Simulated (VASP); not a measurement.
# Zr3O8 in VASP: single point with PBE

Aim: the single point of Zr3O8 with PBE.

Everything below comes from runs of VASP 6.6.1. Logs are shortened: lines on timing, memory, paths and dates and some standing lists are left out, and cuts for length are marked.

## (1) The cell of the first run

The typed cell holds 22 atoms: a = 7.485 Å, b = 8.308 Å, c = 7.560 Å, α = 51.53°, β = 58.04°, γ = 51.32°.

## (2) Single point, PBE

The input, INCAR:

```
SYSTEM = Zr3O8
ALGO = Normal
EDIFF = 1E-6
ENCUT = 1340
GGA = PE
GGA_COMPAT = .False.
ISIF = 2
ISMEAR = 0
ISYM = 0
LASPH = .True.
LCHARG = .False.
LREAL = Auto
LWAVE = .False.
NBANDS = 101
NELM = 120
PREC = Accurate
SIGMA = 0.1
```

The input, KPOINTS:

```
Automatic mesh
0
Gamma
  2 2 2
  0.5 0.5 0.5
```

The input, POSCAR:

```
Zr3O8
1.0
    0.5885088447      4.8224168090      5.6947215518
    5.8757398182      0.4243622465      5.8588681501
    5.7577731508      4.8685967399      0.5423289138
Zr O
6 16
Direct
    1.0479661384      0.5120208482      0.5122380577
    0.0124302798      0.5132402935      1.0383577239
    0.9867212426     -0.0124661637      0.4641340089
    0.9511750836      0.9887797713     -0.0097129190
    0.5525857506      0.4970056028      0.4980222909
    0.4465707962      0.0037743177      0.0044673042
    0.0874873344      0.1979960203      0.0847468172
    0.1937224023      0.1045878119      0.7206492093
    0.0866015094      0.6158669173      0.1674618304
    0.1170110451      0.5915071751      0.6783403845
    0.5648821613      0.1315911323      0.0971127694
    0.5625435222      0.1851306442      0.5937530020
    0.6589862106      0.6527385883      0.1256083869
    0.6650203686      0.6006342720      0.6084861453
    0.4342622663      0.3691907431      0.4053947645
    0.4366070024      0.3156573925      0.9087492235
    0.3401730520      0.8480416898      0.3768794235
    0.3341382202      0.9001489518      0.8939984144
    0.9116866368      0.3027838603      0.4177452492
    0.8054159660      0.3962073819      0.7818555960
    0.9125470916      0.8849163828      0.3350403881
    0.8821604149      0.9092817158      0.8241625466
```

Potentials or basis: VASP PAW PBE potentials, release 64 (Zr_sv, O_h).

Started as:

```console
$ cat potpaw_PBE.64/Zr_sv/POTCAR potpaw_PBE.64/O_h/POTCAR > POTCAR
$ mpirun -np 1 vasp_std > vasp.out
```

OUTCAR:

```text
SYSTEM = Zr3O8
   EDIFF = 1E-6
   ENCUT = 1340
   GGA = PE
   ISIF = 2
   ISMEAR = 0
   ISYM = 0
   LASPH = .True.
   LREAL = Auto
   NELM = 120
   PREC = Accurate

 ion  position               nearest neighbor table
   1  0.048  0.512  0.512-  20 2.05   9 2.08  10 2.10  21 2.18  15 2.20  14 2.26   8 2.39   4 3.43
                             3 3.48   5 3.65   2 3.72   4 3.76   5 3.85   2 3.85
   2  0.012  0.513  0.038-  13 2.01   9 2.05   7 2.13  10 2.15  19 2.23  22 2.33  16 2.43   5 3.36
                             6 3.44   4 3.48   3 3.52   6 3.59   3 3.61   1 3.72   1 3.85
   3  0.987  0.988  0.464-  17 2.01  21 2.05  19 2.13  22 2.15   7 2.23  10 2.33  12 2.43   6 3.36
                             5 3.44   1 3.48   2 3.52   5 3.59   2 3.61   4 3.72   4 3.85
   4  0.951  0.989  0.990-   8 2.05  21 2.08  22 2.10   9 2.18  11 2.20  18 2.26  20 2.39   1 3.43
                             2 3.48   6 3.65   3 3.72   1 3.76   6 3.85   3 3.85
   5  0.553  0.497  0.498-  19 2.07  17 2.07  13 2.15  14 2.17  12 2.17  15 2.27  16 2.37  10 2.56
                             2 3.36   6 3.42   3 3.44   3 3.59   1 3.65   6 3.66   1 3.85
   6  0.447  0.004  0.004-   7 2.07  13 2.07  17 2.15  18 2.17  16 2.17  11 2.27  12 2.37  22 2.56
                             3 3.36   5 3.42   2 3.44   2 3.59   4 3.65   5 3.66   4 3.85
   7  0.087  0.198  0.085-   6 2.07   2 2.13   3 2.23
   8  0.194  0.105  0.721-  18 1.47   4 2.05   1 2.39
   9  0.087  0.616  0.167-   2 2.05   1 2.08   4 2.18
  10  0.117  0.592  0.678-   1 2.10   2 2.15   3 2.33   5 2.56
  11  0.565  0.132  0.097-  16 1.48   4 2.20   6 2.27
  12  0.563  0.185  0.594-  15 1.48   5 2.17   6 2.37   3 2.43
  13  0.659  0.653  0.126-   2 2.01   6 2.07   5 2.15
  14  0.665  0.601  0.608-  20 1.47   5 2.17   1 2.26
  15  0.434  0.369  0.405-  12 1.48   1 2.20   5 2.27
  16  0.437  0.316  0.909-  11 1.48   6 2.17   5 2.37   2 2.43
  17  0.340  0.848  0.377-   3 2.01   5 2.07   6 2.15
  18  0.334  0.900  0.894-   8 1.47   6 2.17   4 2.26
  19  0.912  0.303  0.418-   5 2.07   3 2.13   2 2.23
  20  0.805  0.396  0.782-  14 1.47   1 2.05   4 2.39
  21  0.913  0.885  0.335-   3 2.05   4 2.08   1 2.18
  22  0.882  0.909  0.824-   4 2.10   3 2.15   2 2.33   6 2.56

IMPORTANT INFORMATION: All symmetrisations will be switched off!
NOSYMM: (Re-)initialisation of all symmetry stuff for point group C_1.

----------------------------------------------------------------------------------------

                                     Primitive cell

  volume of cell :     279.6534

  direct lattice vectors                    reciprocal lattice vectors
     0.588508845  4.822416809  5.694721552    -0.101176406  0.109233265  0.093555914
     5.875739818  0.424362246  5.858868150     0.089789610 -0.116107129  0.089042983
     5.757773151  4.868596740  0.542328914     0.092390375  0.107321099 -0.100429778

  length of vectors
     7.485445885  8.308473851  7.559716035     0.175844477  0.171673214  0.173608583

  position of ions in fractional coordinates (direct lattice)
     0.047966138  0.512020848  0.512238058
     0.012430280  0.513240293  0.038357724
     0.986721243  0.987533836  0.464134009
     0.951175084  0.988779771  0.990287081
     0.552585751  0.497005603  0.498022291
     0.446570796  0.003774318  0.004467304
[... 14 lines left out ...]
     0.912547092  0.884916383  0.335040388
     0.882160415  0.909281716  0.824162547

  ion indices of the primitive-cell ions
   primitive index   ion index
                 1           1
                 2           2
                 3           3
                 4           4
                 5           5
                 6           6
[... 14 lines left out ...]
                21          21
                22          22

----------------------------------------------------------------------------------------

 KPOINTS: Automatic mesh

Automatic generation of k-mesh.
 Grid dimensions read from file:
 generate k-points for:    2    2    2

 Generating k-lattice:

  Cartesian coordinates                     Fractional coordinates (reciprocal lattice)
    -0.050588203  0.054616632  0.046777957     0.500000000  0.000000000  0.000000000
     0.044894805 -0.058053565  0.044521491     0.000000000  0.500000000  0.000000000
     0.046195188  0.053660549 -0.050214889     0.000000000  0.000000000  0.500000000

  Length of vectors
     0.087922239  0.085836607  0.086804291

  Shift w.r.t. Gamma in fractional coordinates (k-lattice)
     0.500000000  0.500000000  0.500000000

 Subroutine IBZKPT returns following result:
 ===========================================

 Found      4 irreducible k-points:

 Following reciprocal coordinates:
            Coordinates               Weight
  0.250000  0.250000  0.250000      2.000000
 -0.250000  0.250000  0.250000      2.000000
  0.250000 -0.250000  0.250000      2.000000
 -0.250000 -0.250000  0.250000      2.000000
   k-points           NKPTS =      4   k-points in BZ     NKDIM =      4   number of bands    NBANDS=    101
   number of dos      NEDOS =    301   number of ions     NIONS =     22
   total plane-waves  NPLWV = 810000
   dimension x,y,z NGX =    90 NGY =  100 NGZ =   90
   dimension x,y,z NGXF=   180 NGYF=  200 NGZF=  180
   ions per type =               6  16
   NGX,Y,Z   is equivalent  to a cutoff of  19.99, 20.01, 19.79 a.u.
   NGXF,Y,Z  is equivalent  to a cutoff of  39.98, 40.02, 39.58 a.u.
 SYSTEM =  Zr3O8
   PREC   = accura    normal or accurate (medium, high low for compatibility)
   ISTART =      0    job   : 0-new  1-cont  2-samecut
   ICHARG =      2    charge: 1-file 2-atom 10-const
   ISPIN  =      1    spin polarized calculation?
   LNONCOLLINEAR =      F non collinear calculations
   LSORBIT =      F    spin-orbit coupling
   LASPH  =      T    aspherical Exc in radial PAW
   ENCUT  = 1340.0 eV  98.49 Ry    9.92 a.u.  22.34 24.80 22.56*2*pi/ulx,y,z
   NELM   =    120;   NELMIN=  2; NELMDL= -5     # of ELM steps
   EDIFF  = 0.1E-05   stopping-criterion for ELM
   LREAL  =      T    real-space projection
   EDIFFG = 0.1E-04   stopping-criterion for IOM
   NSW    =      0    number of steps for IOM
   IBRION =     -1    ionic relax: 0-MD 1-quasi-New 2-CG
   NFREE  =      0    steps in history (QN), initial steepest desc. (CG)
   ISIF   =      2    stress and relaxation
   ISYM   =      0    0-nonsym 1-usesym 2-fastsym
   POTIM  = 0.5000    time-step for ionic-motion
   TEBEG  =    0.0;   TEEND  =   0.0 temperature during run
   PSTRESS=    0.0 pullay stress
   NELECT =     168.0000    total number of electrons
   NUPDOWN=      -1.0000    fix difference up-down
   EMIN   =  10.00;   EMAX   =-10.00  energy-range for DOS
   EFERMI =   0.00;   METHOD = LEGACY
   ISMEAR =     0;   SIGMA  =   0.10  broadening in eV -4-tet -1-fermi 0-gaus
   EFERMI_NEDOS =   21; number of points for ismear=-14 and -15
   IALGO  =     38    algorithm
   IMIX   =      4    mixing-type and parameters
     AMIX     =   0.40;   BMIX     =  1.00
     AMIX_MAG =   1.60;   BMIX_MAG =  1.00
  volume/ion in A,a.u.               =      12.71        85.78
  Fermi-wavevector in a.u.,A,eV,Ry     =   1.381353  2.610378 25.961756  1.908135
  Thomas-Fermi vector in A             =   2.506145
   LORBIT       =      0    0 simple, 1 ext, 2 COOP (PROOUT), +10 PAW based schemes
   GGA     = PE    functional components
   LHFCALC =     F    Hartree Fock is set to
   AEXX    =    0.0000 exact exchange contribution
   IVDW    =     0    specifies the selected vdW correction
   LEPSILON=     F    determine dielectric tensor
   LRPA    =     F    only Hartree local field effects (RPA)
 non-spin polarized calculation
 Gauss-broadening in eV      SIGMA  =   0.10
  energy-cutoff  :     1340.00
  volume of cell :      279.65
 maximum number of plane-waves:     31163
 NGX is ok and might be reduce to    90
   NGX = 45   NGY = 49   NGZ = 45

 number of electron     168.0000000 magnetization

 Free energy of the ion-electron system (eV)
  ---------------------------------------------------
  ext. energy  EPLUGINS =         0.00000000
  ---------------------------------------------------
  free energy    TOTEN  =      -187.67620562 eV

  energy without entropy =     -187.67620562  energy(sigma->0) =     -187.67620562

 E-fermi :   5.4746     XC(G=0): -10.3814

 val. band max:        4.8709478844   @ k =  -0.2500  -0.2500   0.2500
 cond. band min:       7.9390155130   @ k =   0.2500  -0.2500   0.2500
 fundamental gap:      3.0680676286
 Fermi energy:         5.4745706182

 k-point     1 :       0.2500    0.2500    0.2500
  band No.  band energies     occupation
      1     -43.6061      2.00000
      2     -43.5916      2.00000
      3     -43.5841      2.00000
      4     -43.5675      2.00000
      5     -43.4572      2.00000
      6     -43.4436      2.00000
[... 88 lines left out ...]
     95       9.2210      0.00000
     96       9.3110      0.00000

 k-point     2 :      -0.2500    0.2500    0.2500
  band No.  band energies     occupation
      1     -43.6049      2.00000
      2     -43.5891      2.00000
      3     -43.5836      2.00000
      4     -43.5687      2.00000
      5     -43.4595      2.00000
      6     -43.4430      2.00000
[... 88 lines left out ...]
     95       9.2520      0.00000
     96       9.3750      0.00000

 k-point     3 :       0.2500   -0.2500    0.2500
  band No.  band energies     occupation
      1     -43.5991      2.00000
      2     -43.5900      2.00000
      3     -43.5833      2.00000
      4     -43.5743      2.00000
      5     -43.4526      2.00000
      6     -43.4494      2.00000
[... 88 lines left out ...]
     95       9.1405      0.00000
     96       9.2725      0.00000

 k-point     4 :      -0.2500   -0.2500    0.2500
  band No.  band energies     occupation
      1     -43.6000      2.00000
      2     -43.5905      2.00000
      3     -43.5856      2.00000
      4     -43.5732      2.00000
      5     -43.4515      2.00000
      6     -43.4500      2.00000
[... 88 lines left out ...]
     95       9.1717      0.00000
     96       9.2660      0.00000
 [bands above 96 left out]

------------------------ aborting loop because EDIFF is reached ----------------------------------------

  FORCE on cell =-STRESS in cart. coord.  units (eV):
  Direction    XX          YY          ZZ          XY          YZ          ZX
  --------------------------------------------------------------------------------------
  -------------------------------------------------------------------------------------
  Total      -13.3687954    -12.9538332    -13.2836242     -0.1546013      0.0064638      0.1661984
  in kB      -76.5918940    -74.2145113    -76.1039350     -0.8857349      0.0370320      0.9521761
  external PRESSURE =     -75.6367801 kB  Pullay stress =       0.0000000 kB

 VOLUME and BASIS-vectors are now :
 -----------------------------------------------------------------------------
  energy-cutoff  :     1340.00
  volume of cell :      279.65
      direct lattice vectors                 reciprocal lattice vectors
     0.588508845  4.822416809  5.694721552    -0.101176406  0.109233265  0.093555914
     5.875739818  0.424362246  5.858868150     0.089789610 -0.116107129  0.089042983
     5.757773151  4.868596740  0.542328914     0.092390375  0.107321099 -0.100429778

 POSITION                                       TOTAL-FORCE (eV/Angst)
 -----------------------------------------------------------------------------------
      5.98608      2.94248      3.55082         0.029132     -0.038497      0.028110
      3.24384      0.46449      3.09860         0.043586     -0.088343     -0.001490
      9.05556      7.43713     11.65665        -0.070367     -0.008422     -0.016180
     12.07144      9.82787     11.74687         0.063205      0.000019      0.052003
      6.11298      5.30038      6.32880         0.071148      0.028250      0.038846
      0.31071      2.17690      2.56763         0.046583     -0.070793      0.018296
[... 14 lines left out ...]
      7.66567      6.40738     10.56301        -0.032214      0.007216     -0.017952
     10.60720      8.65253     10.79799        -0.055151     -0.017579     -0.002521
 -----------------------------------------------------------------------------------
    total drift:                                0.279289     -0.238538      0.170706

  FREE ENERGIE OF THE ION-ELECTRON SYSTEM (eV)
  ---------------------------------------------------
  free  energy   TOTEN  =      -187.6762056181 eV

  energy  without entropy=     -187.6762056181  energy(sigma->0) =     -187.67620562
```

It took 27 min on 1 thread of Intel Xeon Platinum 8488C (Sapphire Rapids), shared host; peak memory 1.5 GiB.

What came out:

```yaml
Free_energy: -187.6762 eV
Pressure: -7.6 GPa
Largest_force: 0.099 eV/Å
Band_gap_on_the_k_mesh: 3.07 eV (least direct gap 3.16 eV)
```

Forces on the atoms (eV/Å):
```
Zr   0.029 -0.038  0.028
Zr   0.044 -0.088 -0.001
Zr  -0.070 -0.008 -0.016
Zr   0.063  0.000  0.052
Zr   0.071  0.028  0.039
Zr   0.047 -0.071  0.018
O   -0.008  0.041 -0.019
O   -0.004  0.015 -0.042
O    0.009  0.018  0.008
O    0.024  0.033 -0.008
O   -0.045  0.040 -0.028
O    0.007  0.037  0.010
O   -0.035  0.046  0.013
O   -0.051 -0.005 -0.017
O    0.028 -0.014  0.011
O   -0.009 -0.018 -0.034
O    0.006 -0.034 -0.016
O    0.021  0.025 -0.008
O   -0.023 -0.007  0.003
O   -0.015  0.011  0.028
O   -0.032  0.007 -0.018
O   -0.055 -0.018 -0.003
```

Stress tensor (GPa, compression positive):
```
-7.66 -0.09  0.10
-0.09 -7.42  0.00
 0.10  0.00 -7.61
```

Caveat: the k points lie up to 0.55 Å⁻¹ apart; a shifted mesh leaves out Γ, where band edges can lie. A k mesh can miss the band edges.

A closer look at the VASP input:

There is a fault in the input of the VASP run above. LREAL = Auto evaluates the projectors on a real-space grid. That approximation is meant to save time in large cells, and LREAL = .FALSE. avoids its error.

So the calculation was run again with this line in the INCAR, and nothing else changed:

```
LREAL = .FALSE.
```

|  | first run | second run |
| --- | --- | --- |
| energy per atom, σ → 0 (eV) | -8.5307 | -8.4974 |
| pressure (GPa) | -7.56 | 0.02 |
| gap on the k mesh (eV) | 3.07 | 3.08 |
| largest force on an atom (eV/Å) | 0.099 | 0.049 |

With the change the pressure rises by 7.58 GPa and the energy per atom rises by 0.0333 eV. As far as this setting goes, the second run's values are the better ones. The other settings and the input cell are as before, and weren't tested.

Both runs used VASP 6.6.1, the later one in a build with local bug fixes that don't change this comparison. The second took 19 min on one core of an Intel Xeon Platinum 8259CL, on a shared host.
